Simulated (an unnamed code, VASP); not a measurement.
# Zn (0001) in two plane-wave programs, part 2 of 2

Wanted: the spread between two codes on one cell, functional and k mesh. The cell is taken from a series of runs on this material, whose earlier steps may have relaxed, scaled, displaced or heated it; both programs get it as it stands.

VASP 6.6.1 and the unnamed code.

So far: Starting point; VASP: single point, r2SCAN.

## (3) the unnamed code: single point, r2SCAN

Level of this step: the unnamed code beside VASP: Kohn-Sham DFT, plane waves, r2SCAN (unnamed code).

The unnamed code runs on its default PAW (the set named soft_2) files.

The same cell, functional, mesh and smearing now go to the unnamed code, which takes its cutoff from its data sets.

input.yaml reads:

```yaml
crystal:
  lattice:
    - [2.66, 0.0, 0.0]
    - [1.33, 2.3036275741, 0.0]
    - [0.0, 0.0, 32.81088]
  atoms:
    - { symbol: Zn, position: [0.0, 0.0, 0.2742992568] }
    - { symbol: Zn, position: [0.6666666667, 0.6666666667, 0.3495328379] }
    - { symbol: Zn, position: [0.0, 0.0, 0.4247664189] }
    - { symbol: Zn, position: [0.6666666667, 0.6666666667, 0.5] }
    - { symbol: Zn, position: [0.0, 0.0, 0.5752335811] }
    - { symbol: Zn, position: [0.6666666667, 0.6666666667, 0.6504671621] }
    - { symbol: Zn, position: [0.0, 0.0, 0.7257007432] }
kpoints:
  mp_grid: { grid: [24, 24, 1] }
hamiltonian:
  xc: r2scan
scf:
  occupations: { method: fermi_dirac, width: 0.1 }
  convergence: { dr2_threshold: 1.0e-10 }
efield:
  axis: 3
  dipole_correction: true
  ramp_position: 0.97
  ramp_width: 0.06
  amplitude: 0
output:
  forces: true
  write_potential: true
  write_density: true
  volumetric_format: npy
```

Command:

```console
> dft run input.yaml --threads 8 --pin off --max-ram 12288MiB --backend cpu --events-out ev --progress --plain --runs-dir out
```

Numbers of over 12 decimals in the logs are rounded to 6 here.

What it wrote:

```text
Engine: dft, aarch64-unknown-linux-gnu
Pseudopotentials: kind: paw
Pseudopotential: Zn, paw, valence charge 12, recommended cutoff 500 eV (meta_gga), Zn.paw
Functional definition: r2SCAN
  parameter k0 = 0.174
  parameter k1 = 0.065
  parameter a1 = 4.9479
  exchange = r2scan_x(k0 = k0, k1 = k1, a1 = a1)
  correlation = r2scan_c
Crystal: 7 atoms, lattice volume = 201.054 Å³
Basis set: ecut = 500 eV, 5075 PW (Γ), exchange–correlation on 80×80×960 points (64 copies of the dense FFT grid, shifted against one another)
Bands: 51, of which v1, the nominal top of the filled ones, is band 42 counted from 1 (41 counted from 0)
Symmetry: 6 space group operations
k-points: 61 of 576 (time reversal used)
Non-local potential: Zn, projectors of the file, l = 0: 2, l = 1: 2, l = 2: 3, l = 3: 1
PAW form: soft (Blöchl's): semilocal exchange-correlation on the pseudo side does not see the compensation charge
PAW frozen core: Zn, regenerated for the run's functional (the file was generated under x = pbe(κ = 0.804, μ = 0.219515), c = pbe(β = 0.066725))
PAW one-centre angular grid: Zn, 590 points (default); XC on 261 of its mesh's 2673 points in the sphere
Initial density: superposition of atomic densities (neutral atoms: chi_scale 0, normalization atom), corrected by the library's trained network
Initial wavefunctions: pseudopotential atomic-orbital guess
Functional: x = r2scan, c = r2scan; τ floored in thin density (d = 2e-4 eV/Å³)
SCF iter   1: F=—  HF=-23279.401704 eV  |F-HF|=—  |Δ(HF+E_count)|=         —  Δρ=1.64e-2  dr2=5.93e-1  dr2_τ=7.16e-3  ethr=1.77e-3  p=-0.000 e·Å  D=-4.64e-14 V/Å  ΔV_dip=0.00 eV  dr2_dipole=1.07e-9  V_vac-E_F(+/−)=4.32/4.32 eV  ⟨swp⟩=15.4  Hψ=22238  notcnv=0  defer=37
efield: sawtooth ramp at fractional position 0.9700 (set: `efield.ramp_position`, or a place that a band, a saddle search or an elastic batch's reference lends), width 0.0600; the density the first Hamiltonian is built on has a dipole p = -0.000 e·Å; the dipole correction subtracts the counter field D = -4.64e-14 V/Å, which shifts the + side's vacuum level by +0.00 eV against the − side's; the planar-averaged density in the ramp window peaks in size at 2.9e-5 e/Å³
preconditioner: auto → LDOS  [metal: Δε(μ)=0.094 eV  Ē_g=11.309 eV  σ=0.100 eV  W_gap=0.23  n_scr=24 (ndim 8)  ℏωp=24.0 eV  f_vac=0.445  D(μ)=1.35/eV (n_scr^D=10)  β→1.0]
SCF iter   2: F=—  HF=-23279.753247 eV  |F-HF|=—  |Δ(HF+E_count)|=   3.52e-1  Δρ=2.66e-2  dr2=8.36e-1  dr2_τ=4.34e-3  ethr=7.06e-4  p=0.000 e·Å  D=3.72e-6 V/Å  ΔV_dip=-0.00 eV  dr2_dipole=9.86e-9  V_vac-E_F(+/−)=4.06/4.06 eV  ⟨swp⟩=3.3  Hψ=7105  notcnv=0  defer=72
SCF iter   3: F=—  HF=-23279.398756 eV  |F-HF|=—  |Δ(HF+E_count)|=   3.54e-1  Δρ=1.05e-2  dr2=1.31e-1  dr2_τ=2.77e-4  ethr=7.06e-4  p=0.000 e·Å  D=7.74e-7 V/Å  ΔV_dip=-0.00 eV  dr2_dipole=1.30e-10  V_vac-E_F(+/−)=4.14/4.14 eV  ⟨swp⟩=2.2  Hψ=6574  notcnv=0  defer=75
SCF iter   4: F=—  HF=-23279.328123 eV  |F-HF|=—  |Δ(HF+E_count)|=   7.06e-2  Δρ=7.30e-4  dr2=9.87e-4  dr2_τ=1.02e-5  ethr=1.56e-4  p=0.000 e·Å  D=3.62e-6 V/Å  ΔV_dip=-0.00 eV  dr2_dipole=6.21e-9  V_vac-E_F(+/−)=4.20/4.20 eV  ⟨swp⟩=2.0  Hψ=6037  notcnv=0  defer=75
SCF iter   5: F=—  HF=-23279.327653 eV  |F-HF|=—  |Δ(HF+E_count)|=   4.69e-4  Δρ=4.00e-4  dr2=2.18e-4  dr2_τ=1.07e-6  ethr=1.18e-6  p=0.000 e·Å  D=1.52e-6 V/Å  ΔV_dip=-0.00 eV  dr2_dipole=1.60e-14  V_vac-E_F(+/−)=4.21/4.21 eV  ⟨swp⟩=3.4  Hψ=8423  notcnv=0  defer=73
SCF iter   6: F=—  HF=-23279.327590 eV  |F-HF|=—  |Δ(HF+E_count)|=   6.29e-5  Δρ=1.86e-4  dr2=4.82e-5  dr2_τ=1.06e-7  ethr=2.59e-7  p=0.000 e·Å  D=1.14e-6 V/Å  ΔV_dip=-0.00 eV  dr2_dipole=1.10e-10  V_vac-E_F(+/−)=4.21/4.21 eV  ⟨swp⟩=2.0  Hψ=5065  notcnv=0  defer=73
SCF iter   7: F=—  HF=-23279.327587 eV  |F-HF|=—  |Δ(HF+E_count)|=   3.65e-6  Δρ=5.03e-5  dr2=8.65e-6  dr2_τ=9.13e-8  ethr=5.74e-8  p=0.000 e·Å  D=2.34e-7 V/Å  ΔV_dip=-0.00 eV  dr2_dipole=4.53e-13  V_vac-E_F(+/−)=4.21/4.21 eV  ⟨swp⟩=2.0  Hψ=5612  notcnv=0  defer=73
SCF iter   8: F=—  HF=-23279.327584 eV  |F-HF|=—  |Δ(HF+E_count)|=   2.82e-6  Δρ=1.60e-5  dr2=2.97e-7  dr2_τ=5.08e-9  ethr=1.03e-8  p=0.000 e·Å  D=1.59e-7 V/Å  ΔV_dip=-0.00 eV  dr2_dipole=5.42e-13  V_vac-E_F(+/−)=4.21/4.21 eV  ⟨swp⟩=2.0  Hψ=5539  notcnv=0  defer=73
SCF iter   9: F=—  HF=-23279.327603 eV  |F-HF|=—  |Δ(HF+E_count)|=   1.93e-5  Δρ=3.85e-6  dr2=2.98e-8  dr2_τ=2.71e-10  ethr=3.53e-10  p=0.000 e·Å  D=4.12e-8 V/Å  ΔV_dip=-0.00 eV  dr2_dipole=1.30e-12  V_vac-E_F(+/−)=4.21/4.21 eV  ⟨swp⟩=3.6  Hψ=7875  notcnv=0  defer=73
SCF iter  10: F=—  HF=-23279.327603 eV  |F-HF|=—  |Δ(HF+E_count)|=   2.60e-8  Δρ=3.04e-6  dr2=1.30e-8  dr2_τ=7.88e-11  ethr=3.55e-11  p=0.000 e·Å  D=5.89e-9 V/Å  ΔV_dip=-0.00 eV  dr2_dipole=2.06e-13  V_vac-E_F(+/−)=4.21/4.21 eV  ⟨swp⟩=2.0  Hψ=5765  notcnv=0  defer=73
SCF iter  11: F=—  HF=-23279.327603 eV  |F-HF|=—  |Δ(HF+E_count)|=   1.23e-9  Δρ=7.46e-7  dr2=7.75e-10  dr2_τ=1.06e-11  ethr=1.54e-11  p=0.000 e·Å  D=5.83e-9 V/Å  ΔV_dip=-0.00 eV  dr2_dipole=6.35e-15  V_vac-E_F(+/−)=4.21/4.21 eV  ⟨swp⟩=2.0  Hψ=5608  notcnv=0  defer=73
SCF iter  12: F=—  HF=-23279.327603 eV  |F-HF|=—  |Δ(HF+E_count)|=   4.05e-9  Δρ=3.16e-7  dr2=1.76e-10  dr2_τ=2.05e-12  ethr=1.00e-12  p=0.000 e·Å  D=7.55e-10 V/Å  ΔV_dip=-0.00 eV  dr2_dipole=3.21e-15  V_vac-E_F(+/−)=4.21/4.21 eV  ⟨swp⟩=2.5  Hψ=5951  notcnv=0  defer=73
iter 13 met the thresholds in force, and the SCF goes on: an eigenvalue changes by 2.54 meV, over its tolerance of 1.01 meV (output.eigenvalues, Limitations)
SCF iter  13: F=-23279.327603 eV  HF=-23279.327603 eV  |F-HF|=9.82e-11  |Δ(HF+E_count)|=  2.58e-10  Δρ=6.13e-8  dr2=6.78e-12  dr2_τ=1.95e-13  ethr=1.00e-12  p=-0.000 e·Å  D=-2.73e-9 V/Å  ΔV_dip=0.00 eV  dr2_dipole=9.72e-18  V_vac-E_F(+/−)=4.21/4.21 eV  ⟨swp⟩=16.7  Hψ=24708  notcnv=0
iter 14 met the thresholds in force, and the SCF goes on: an eigenvalue changes by 1.69 meV, over its tolerance of 1.00 meV (output.eigenvalues, Limitations)
SCF iter  14: F=-23279.327603 eV  HF=-23279.327603 eV  |F-HF|=1.06e-10  |Δ(HF+E_count)|=  1.67e-10  Δρ=2.31e-8  dr2=6.18e-13  dr2_τ=1.27e-14  ethr=1.00e-12  p=-0.000 e·Å  D=-2.51e-10 V/Å  ΔV_dip=0.00 eV  dr2_dipole=2.77e-17  V_vac-E_F(+/−)=4.21/4.21 eV  ⟨swp⟩=7.2  Hψ=19036  notcnv=0
Mixer restart at iter 14: flushing history
SCF iter  15: F=-23279.327603 eV  HF=-23279.327603 eV  |F-HF|=3.64e-11  |Δ(HF+E_count)|=  3.27e-11  Δρ=3.43e-8  dr2=3.65e-12  dr2_τ=7.86e-15  ethr=1.00e-12  p=0.000 e·Å  D=6.80e-9 V/Å  ΔV_dip=-0.00 eV  dr2_dipole=2.39e-13  V_vac-E_F(+/−)=4.21/4.21 eV  ⟨swp⟩=7.7  Hψ=19529  notcnv=0
SCF 1 converged in 15 iterations: F = -23279.327603 eV  dr2 = 3.65e-12
  greatest PAW one-centre occupation: 0.982 electrons in one spin orbital (limit 2), on the Zn atom at site 6 (counted from 0), in its partial waves of l = 2
WARN: The output density's exchange-correlation potential varies sharply where the density is thin. Do not read a vacuum level from v_tot or v_xc, or from such a field of the output density. On a cell that repeats whose density bears no net charge and no dipole along the vacuum's axis use v_es (v_loc + v_h of the components); under efield.dipole_correction with no amplitude use v_es + v_field, which holds any externa [...]
SCF converged after 15 iterations
an eigenvalue changed by more than its tolerance at an iteration that met the thresholds in force, so the SCF went on 2 times, its first undamped step at iteration 14: the last check found none over its tolerance
Free energy (F): -23279.327603 eV
Harris-Foulkes:  -23279.327603 eV  (|F-HF|=3.64e-11)
Internal energy: -23279.285010 eV  (E = F + TS)
E sigma→0 (E₀):  -23279.306307 eV
Entropy (-TS):   -0.042593 eV (-6.085 meV/atom)
Fermi energy:    3.769015 eV
Dipole field:    D = -0.000001 V/Å  (p = -0.000001 e·Å, saw-weighted, corrected)
Work function:   Φ+ = 4.2097 eV   Φ− = 4.2097 eV
Levels:          The Fermi level and band energies are counted from a zero that moves with the ramp; work functions are not
--- Per-component energies (eV) ---
  E_band       = -285.381044
  E_kinetic    = 910.582929
  E_local      = -140734.100330  (includes V_loc(G=0)·N_el)
  E_nonlocal   = 4296.676900
  E_hartree    = 69214.024090
  E_xc         = -869.417332
  E_vxc        = -379.878039  (∫ρ·V_xc dr)
  E_paw        = -12924.391182  (= ΣΔE_a)
  E_vpaw       = -2829.029858  (= ΣTr[D̂ρ^β])
  E_aug_tail   = -0.000221  (compensation charges beyond the density's cutoff)
  E_vtau       = 22.319782  (kinetic-family band-sum trace: ∫τ·v_τ [+ j·A + Jᵃ·Aᵃ] dr)
  E_efield     = 0.000000  (sawtooth field / dipole correction)
  E_vefield    = 0.000000  (∫n·V_field dr)
  E_ewald      = 56828.618467
  E_core_change = -1.278331  (= ΣΔE_core)
  E_smearing   = -0.042593  (= −TS)
  E_closure    = 0.000000  (closes the sum)
  Σ components = -23279.327603   (vs F -23279.327603, Δ=0.00e0)
--- Forces (eV/Å), atoms counted from 1 ---
  atom   1  Zn     0.00000000    -0.00000000     0.08468258
  atom   2  Zn    -0.00000000     0.00000000     0.04549717
  atom   3  Zn     0.00000000    -0.00000000    -0.04197014
  atom   4  Zn    -0.00000000     0.00000000    -0.00000001
  atom   5  Zn     0.00000000    -0.00000000     0.04197012
  atom   6  Zn    -0.00000000     0.00000000    -0.04549715
  atom   7  Zn     0.00000000    -0.00000000    -0.08468258
  max |Σ_I F_I| component: 6.69e-9 eV/Å
--- Band table (eV; the first three rows and the last of 61) ---
  k-point 0: bands = [... 38 lower, -3.4180, -3.2007, -2.0372, -0.4652, 0.7997, 2.8713, 4.8607, 6.7088, ... 5 higher]
  k-point 1: bands = [... 38 lower, -3.4194, -3.1194, -1.9794, -0.4225, 0.8733, 2.9259, 4.9124, 6.7583, ... 5 higher]
  k-point 2: bands = [... 38 lower, -3.4235, -2.9414, -1.8169, -0.2958, 1.0899, 3.0899, 5.0673, 6.9068, ... 5 higher]
  k-point 60: bands = [... 38 lower, 4.2357, 4.2961, 4.4614, 4.5533, 5.0074, 5.0741, 5.1751, 5.8614, ... 5 higher]
```

The job ended after 63 s (8 threads of Arm Neoverse N1, shared host; peak memory 1.5 GiB).

## (4) Comparison

Known differences besides the potentials themselves: VASP keeps PBE cores, the unnamed code makes them for the functional; the cutoff is 500 eV in the unnamed code and 440 eV in VASP. Total energies have different zeros and are not compared.

The two programs side by side:

| quantity | unnamed code | VASP | difference |
| --- | --- | --- | --- |
| work function, lower of the two faces (eV) | 4.21 | 4.21 | 0.00 |
| work function, higher of the two faces (eV) | 4.21 | 4.21 | 0.00 |

The largest component of a force difference here is 57 meV/Å. Where the cell holds vacuum, a pressure given here is an average over it and none of the material.

## (5) Results

| Property | Result |
| --- | --- |
| r.m.s. force difference (single point, r2SCAN) | 22 meV/Å |

In words: The r.m.s. force difference is 22 meV/Å (single point, r2SCAN), beyond the 12 meV/Å picked in this series as the mark of a large difference. What causes the difference of the single point, r2SCAN pair stays open here. VASP runs on this material, other cells and data sets included, that failed, at least at their first try: single point, r2SCAN (not converged). Such differences can come from data sets, numerical settings and the points named under the comparisons, not from the functional's error against experiment.

[Lines on the potential files, build, host, timing and source positions are cut from VASP's logs without a mark.]

[Logs are printed without paths, hosts, clocks, repeated set-up lines and the standing remarks that a program may print on its own settings, such as how far it seeks lower states.]

[Hosts, paths, dates, database ids (printed as entryN), source tags and the programs' standing remarks are cut or masked in the printed files.]

[VASP runs that did not converge can be left out without a line of their own.]
